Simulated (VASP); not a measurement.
# Quasiparticle energies of VBiO4 (Dreyerite) in VASP, part 3 of 6

How does the gap of VBiO4 (Dreyerite) change from the starting functional to GW? The cell has space group I4_1/amd. The start is a cell from a database of measured crystal structures.

VASP 6.6.1, plane waves and PAW; the level of theory is named at each step.

So far, gap on the k-mesh (eV): step 2 (ground state) 3.76.

### Step 4. evGW0 (continued)

Level of this step: evGW0 on r2SCAN+U, spin-polarised from an antiferromagnetic start; plane waves and PAW (V_sv_GW, Bi_d_GW, O_GW) (VASP).

Parts of OUTCAR (step 4):

```text
 Found      4 irreducible k-points:

   k-points           NKPTS =      4   k-points in BZ     NKDIM =      8   number of bands    NBANDS=    672

   NELECT =     108.0000    total number of electrons

 E-fermi :   2.9886

 QP shifts <psi_nk| G(iteration)W_0 |psi_nk>: iteration 1
 for sc-GW calculations column KS-energies equals QP-energies in previous step
 and V_xc(KS)=  KS-energies - (<T + V_ion + V_H > + <T+V_H+V_ion>^1  + <V_x>^1)
 spin component 1
 k-point   1 :       0.0000    0.0000    0.0000
  band No.  KS-energies  QP-energies   sigma(KS)   V_xc(KS)     V^pw_x(r,r')   Z            occupation Imag(sigma)
    ...
     51       0.5048      -0.2247     -20.3473     -19.4202     -24.3832       0.7867       1.0000       0.9475
     52       0.6874       0.0735     -20.6697     -19.8902     -24.5319       0.7874       1.0000       0.8927
     53       0.6874       0.0735     -20.6697     -19.8902     -24.5319       0.7874       1.0000       0.8927
     54       0.8864       0.2223     -20.6933     -19.8476     -24.6880       0.7853       1.0000       0.9132
     55       5.3075       6.2917     -18.1963     -19.4523     -12.7318       0.7836       0.0000      -0.9845
     56       5.3737       6.5109     -16.3311     -17.7457     -11.7365       0.8039       0.0000      -0.8030
     57       5.8213       7.0269     -19.2360     -20.7892     -14.0155       0.7763       0.0000      -1.0096
     58       5.9036       7.0626     -18.9786     -20.4638     -13.6879       0.7803       0.0000      -1.0137
    ...

 k-point   2 :       0.5000    0.0000    0.0000
  band No.  KS-energies  QP-energies   sigma(KS)   V_xc(KS)     V^pw_x(r,r')   Z            occupation Imag(sigma)
    ...
     51       0.3585      -0.4133     -20.0186     -19.0403     -24.0007       0.7890       1.0000       0.9500
     52       0.6144      -0.0151     -20.4466     -19.6541     -23.5752       0.7944       1.0000       0.7800
     53       0.7456       0.0552     -20.5457     -19.6677     -24.5467       0.7864       1.0000       0.9235
     54       1.1102       0.5697     -20.1754     -19.4998     -23.0603       0.7999       1.0000       0.7143
     55       4.8671       5.6988     -17.0798     -18.1259     -11.8030       0.7950       0.0000      -0.8880
     56       5.3231       6.2504     -16.7160     -17.8773     -11.6354       0.7986       0.0000      -0.8902
     57       5.4513       6.5131     -17.8731     -19.2195     -12.8254       0.7887       0.0000      -0.9140
     58       5.6243       6.7623     -18.1227     -19.5684     -13.1951       0.7871       0.0000      -0.9134
    ...

 k-point   3 :       0.5000    0.5000    0.0000
  band No.  KS-energies  QP-energies   sigma(KS)   V_xc(KS)     V^pw_x(r,r')   Z            occupation Imag(sigma)
    ...
     51       0.5773      -0.1314     -20.3721     -19.4715     -24.3610       0.7868       1.0000       0.9325
     52       0.5773      -0.1314     -20.3721     -19.4715     -24.3610       0.7868       1.0000       0.9325
     53       0.8194       0.2345     -20.3256     -19.5905     -23.4041       0.7956       1.0000       0.7613
     54       0.8194       0.2345     -20.3256     -19.5905     -23.4041       0.7956       1.0000       0.7613
     55       5.4016       6.4319     -17.7603     -19.0639     -12.7657       0.7903       0.0000      -0.9009
     56       5.4016       6.4319     -17.7603     -19.0639     -12.7657       0.7903       0.0000      -0.9009
     57       5.7033       6.8976     -16.8018     -18.2907     -12.2156       0.8022       0.0000      -0.8184
     58       5.7033       6.8976     -16.8018     -18.2907     -12.2156       0.8022       0.0000      -0.8184
    ...

 k-point   4 :       0.5000    0.5000    0.5000
  band No.  KS-energies  QP-energies   sigma(KS)   V_xc(KS)     V^pw_x(r,r')   Z            occupation Imag(sigma)
    ...
     51       0.4627      -0.1861     -20.4283     -19.6060     -24.2971       0.7890       1.0000       0.9058
     52       0.4627      -0.1861     -20.4283     -19.6060     -24.2971       0.7890       1.0000       0.9058
     53       0.6236      -0.0041     -20.1999     -19.4188     -22.5782       0.8036       1.0000       0.6543
     54       0.6236      -0.0041     -20.1999     -19.4188     -22.5782       0.8036       1.0000       0.6543
     55       5.1941       6.2816     -15.6454     -16.9805     -11.4668       0.8146       0.0000      -0.6874
     56       5.1941       6.2816     -15.6454     -16.9805     -11.4668       0.8146       0.0000      -0.6874
     57       5.5067       6.5545     -17.0461     -18.3581     -12.2604       0.7986       0.0000      -0.8518
     58       5.5067       6.5545     -17.0461     -18.3581     -12.2604       0.7986       0.0000      -0.8518
    ...

 spin component 2
 k-point   1 :       0.0000    0.0000    0.0000
  band No.  KS-energies  QP-energies   sigma(KS)   V_xc(KS)     V^pw_x(r,r')   Z            occupation Imag(sigma)
    ...
     51       0.5048      -0.2247     -20.3473     -19.4202     -24.3832       0.7867       1.0000       0.9475
     52       0.6874       0.0735     -20.6697     -19.8902     -24.5319       0.7874       1.0000       0.8927
     53       0.6874       0.0735     -20.6697     -19.8902     -24.5319       0.7874       1.0000       0.8927
     54       0.8864       0.2223     -20.6933     -19.8476     -24.6880       0.7853       1.0000       0.9132
     55       5.3075       6.2917     -18.1963     -19.4523     -12.7318       0.7836       0.0000      -0.9845
     56       5.3737       6.5109     -16.3311     -17.7457     -11.7365       0.8039       0.0000      -0.8030
     57       5.8213       7.0269     -19.2360     -20.7892     -14.0155       0.7763       0.0000      -1.0096
     58       5.9036       7.0626     -18.9786     -20.4638     -13.6879       0.7803       0.0000      -1.0137
    ...

 QP shifts <psi_nk| G(iteration)W_0 |psi_nk>: iteration 2
 spin component 1
 k-point   1 :       0.0000    0.0000    0.0000
  band No. old QP-enery  QP-energies   sigma(KS)   T+V_ion+V_H  V^pw_x(r,r')   Z            occupation Imag(sigma)
    ...
     51      -0.2247      -0.3696     -20.3329      19.9249     -24.3832       0.7904       1.0000       0.9445
     52       0.0735      -0.0602     -20.6732      20.5775     -24.5319       0.7906       1.0000       0.8829
     53       0.0735      -0.0602     -20.6732      20.5775     -24.5319       0.7906       1.0000       0.8829
     54       0.2223       0.0831     -20.6880      20.7339     -24.6880       0.7893       1.0000       0.9064
     55       6.2917       6.4473     -18.2700      24.7598     -12.7318       0.7851       0.0000      -0.9931
     56       6.5109       6.6484     -16.4377      23.1194     -11.7365       0.8051       0.0000      -0.8257
     57       7.0269       7.1881     -19.3767      26.6105     -14.0155       0.7791       0.0000      -1.0526
     58       7.0626       7.1936     -19.1371      26.3674     -13.6879       0.7816       0.0000      -1.0724
    ...

 QP shifts <psi_nk| G(iteration)W_0 |psi_nk>: iteration 3
 spin component 1
 k-point   1 :       0.0000    0.0000    0.0000
  band No. old QP-enery  QP-energies   sigma(KS)   T+V_ion+V_H  V^pw_x(r,r')   Z            occupation Imag(sigma)
    ...
     51      -0.3696      -0.3958     -20.3276      19.9249     -24.3832       0.7906       1.0000       0.9457
     52      -0.0602      -0.0851     -20.6693      20.5775     -24.5319       0.7911       1.0000       0.8836
     53      -0.0602      -0.0851     -20.6693      20.5775     -24.5319       0.7911       1.0000       0.8836
     54       0.0831       0.0574     -20.6834      20.7339     -24.6880       0.7896       1.0000       0.9071
     55       6.4473       6.4674     -18.2869      24.7598     -12.7318       0.7859       0.0000      -0.9975
     56       6.6484       6.6620     -16.4541      23.1194     -11.7365       0.8053       0.0000      -0.8301
     57       7.1881       7.2075     -19.3975      26.6105     -14.0155       0.7792       0.0000      -1.0590
     58       7.1936       7.2080     -19.1555      26.3674     -13.6879       0.7817       0.0000      -1.0779
    ...

 QP shifts <psi_nk| G(iteration)W_0 |psi_nk>: iteration 4
 spin component 1
 k-point   1 :       0.0000    0.0000    0.0000
  band No. old QP-enery  QP-energies   sigma(KS)   T+V_ion+V_H  V^pw_x(r,r')   Z            occupation Imag(sigma)
    ...
     51      -0.3958      -0.4005     -20.3267      19.9249     -24.3832       0.7907       1.0000       0.9459
     52      -0.0851      -0.0897     -20.6684      20.5775     -24.5319       0.7911       1.0000       0.8838
     53      -0.0851      -0.0897     -20.6684      20.5775     -24.5319       0.7911       1.0000       0.8838
     54       0.0574       0.0527     -20.6824      20.7339     -24.6880       0.7898       1.0000       0.9074
     55       6.4674       6.4695     -18.2897      24.7598     -12.7318       0.7860       0.0000      -0.9983
     56       6.6620       6.6628     -16.4563      23.1194     -11.7365       0.8052       0.0000      -0.8307
     57       7.2077       7.1763     -19.4430      26.6105     -14.0155       0.7804       0.0000      -1.0692
     58       7.2077       7.2423     -19.1154      26.3674     -13.6879       0.7804       0.0000      -1.0692
    ...

[... 8 parts as in an earlier step ...]

[... 12 further parts left out ...]
```

Numbers from this step:

```
quasiparticle gap on the mesh                 : 5.404 eV
smallest direct quasiparticle gap on the mesh : 5.404 eV
gap of the starting orbitals on the mesh      : 3.757 eV
```

QP gap by iteration, by row:

```csv
iteration,gap (eV),direct gap (eV)
1,5.129,5.129
2,5.363,5.363
3,5.399,5.399
4,5.404,5.404
```

GW takes the gap from 3.757 to 5.404 eV. The last pass still moved it by +5 meV. Spin-orbit coupling is left out. The value holds for 672 bands, ENCUTGW = 140 eV and this mesh, and isn't shown to be converged in them. VASP warns that the automatic setting of its frequency mesh failed and advises more k points, so the value is in doubt.

Measured cost of this study's runs, whether or not they are used above (VASP, VBiO4, 12 atoms, k-mesh 2×2×2, cutoff 440 eV), all on 16 MPI ranks of AMD EPYC 7R43 (Zen 3), shared host:

| run | level | bands | screening cutoff | wall time |
| --- | --- | --- | --- | --- |
| SCF | r2SCAN+U, spin-polarised | – | – | 72 s |
| empty bands | r2SCAN+U, spin-polarised | – | – | 2.1 min |
| ALGO = EVGW0 | r2SCAN+U, spin-polarised | 672 | 140 eV | 16 min |
| ALGO = QPGW0 | r2SCAN+U, spin-polarised | 672 | 140 eV | 37 min |
| SCF | LDA, spin-polarised | – | – | 11 s |
| SCF | HSE06, spin-polarised | – | – | 8.4 min |
| empty bands | HSE06, spin-polarised | – | – | 20 min |
| G0W0 | HSE06, spin-polarised | 672 | 140 eV | 4.6 min |

Each time is that of one step. Some steps read the files of earlier runs, which need not all be listed here.

### Going back to the frequency grid

The log of the run of evGW0 on r2SCAN+U for VBiO4 with 672 bands and a gap of 5.404 eV flags a fault:

```text
 -----------------------------------------------------------------------------
|                                                                             |
|           W    W    AA    RRRRR   N    N  II  N    N   GGGG   !!!           |
|           W    W   A  A   R    R  NN   N  II  NN   N  G    G  !!!           |
|           W    W  A    A  R    R  N N  N  II  N N  N  G       !!!           |
|           W WW W  AAAAAA  RRRRR   N  N N  II  N  N N  G  GGG   !            |
|           WW  WW  A    A  R   R   N   NN  II  N   NN  G    G                |
|           W    W  A    A  R    R  N    N  II  N    N   GGGG   !!!           |
|                                                                             |
|     Automatic setting of frequency mesh for GW failed. Frequency mesh       |
|     properly not suitable for determining QP energies. Consider             |
|     increasing number of kpoints.                                           |
|                                                                             |
 -----------------------------------------------------------------------------
```

With NOMEGA = 48 and the range left to VASP, the grid reaches 316 eV, and near 10 eV its points lie 2.14 eV apart. Its first step, 2.21 eV, is too large beside a starting gap of 3.76 eV. The warning suggests more k points, but the grid itself can be refined on the same mesh. Unless CSHIFT is set, fewer frequencies also mean a wider broadening of the response, and a wide broadening shifts the quasiparticle levels.

The rerun takes more frequencies, sets the end of the grid's dense part (OMEGAMAX), and fixes CSHIFT so that grid and broadening can be tested one at a time. After a fresh ground state and empty bands, the GW step runs with these changes:

```diff
-NOMEGA = 48
+NOMEGA = 384
+MAXMEM = 1400
+OMEGAMAX = 30
+CSHIFT = 0.2
```

MAXMEM only caps each rank's memory. All runs of the test:

| run | NOMEGA | OMEGAMAX (eV) | CSHIFT (eV) | spacing near 10 eV (eV) | grid warning | gap (eV) | wall time |
| --- | --- | --- | --- | --- | --- | --- | --- |
| first run | 48 | default | default | 2.14 | yes | 5.404 | 16 min |
| the same again | 48 | default | default | 2.14 | yes | 5.403 | 12 min |
| test | 192 | 30 | 0.4 | 0.30 | no | 4.373 | 18 min |
| test | 192 | 30 | 0.2 | 0.30 | no | 4.347 | 17 min |
| rerun | 384 | 30 | 0.2 | 0.15 | no | 4.358 | 25 min |

Doubling the grid from 192 to 384 points moves the gap by 11 meV, and the warning is gone. Halving the broadening from 0.4 to 0.2 eV moves it by 26 meV. So the frequency integration is now good to about 0.03 eV. The first run was on 16 MPI ranks of AMD EPYC 7R43 (Zen 3), shared host. The new runs used another build of VASP 6.6.1, on 32 MPI ranks of AMD EPYC (Zen 3) in a virtual machine, shared host.

The quasiparticle gap on this mesh is 4.36 eV, not 5.40 eV: the first grid put it 1.05 eV (24 %) too high. The GW correction to the starting gap is +0.60 eV in place of +1.65 eV. Anything else that rests on VASP's first quasiparticle levels still carries the first grid's error. Convergence in the bands, the response cutoff and the k mesh is a separate matter, which this test doesn't settle.

(Continued in part 4 of 6.)

[Lines on the potential files, build, host, timing and source positions are cut from VASP's logs without a mark.]

[Logs are printed without paths, hosts, clocks, repeated set-up lines and the standing remarks that a program may print on its own settings, such as how far it seeks lower states.]

[Hosts, paths, dates, database ids (printed as entryN), source tags and the programs' standing remarks are cut or masked in the printed files.]

[Pressures printed for these runs are not shown converged in the cutoff: they can be off by several GPa and have the wrong sign.]

[In band tables of VASP the shares of atoms and orbitals are scaled to a sum of 1 inside the atoms' spheres.]
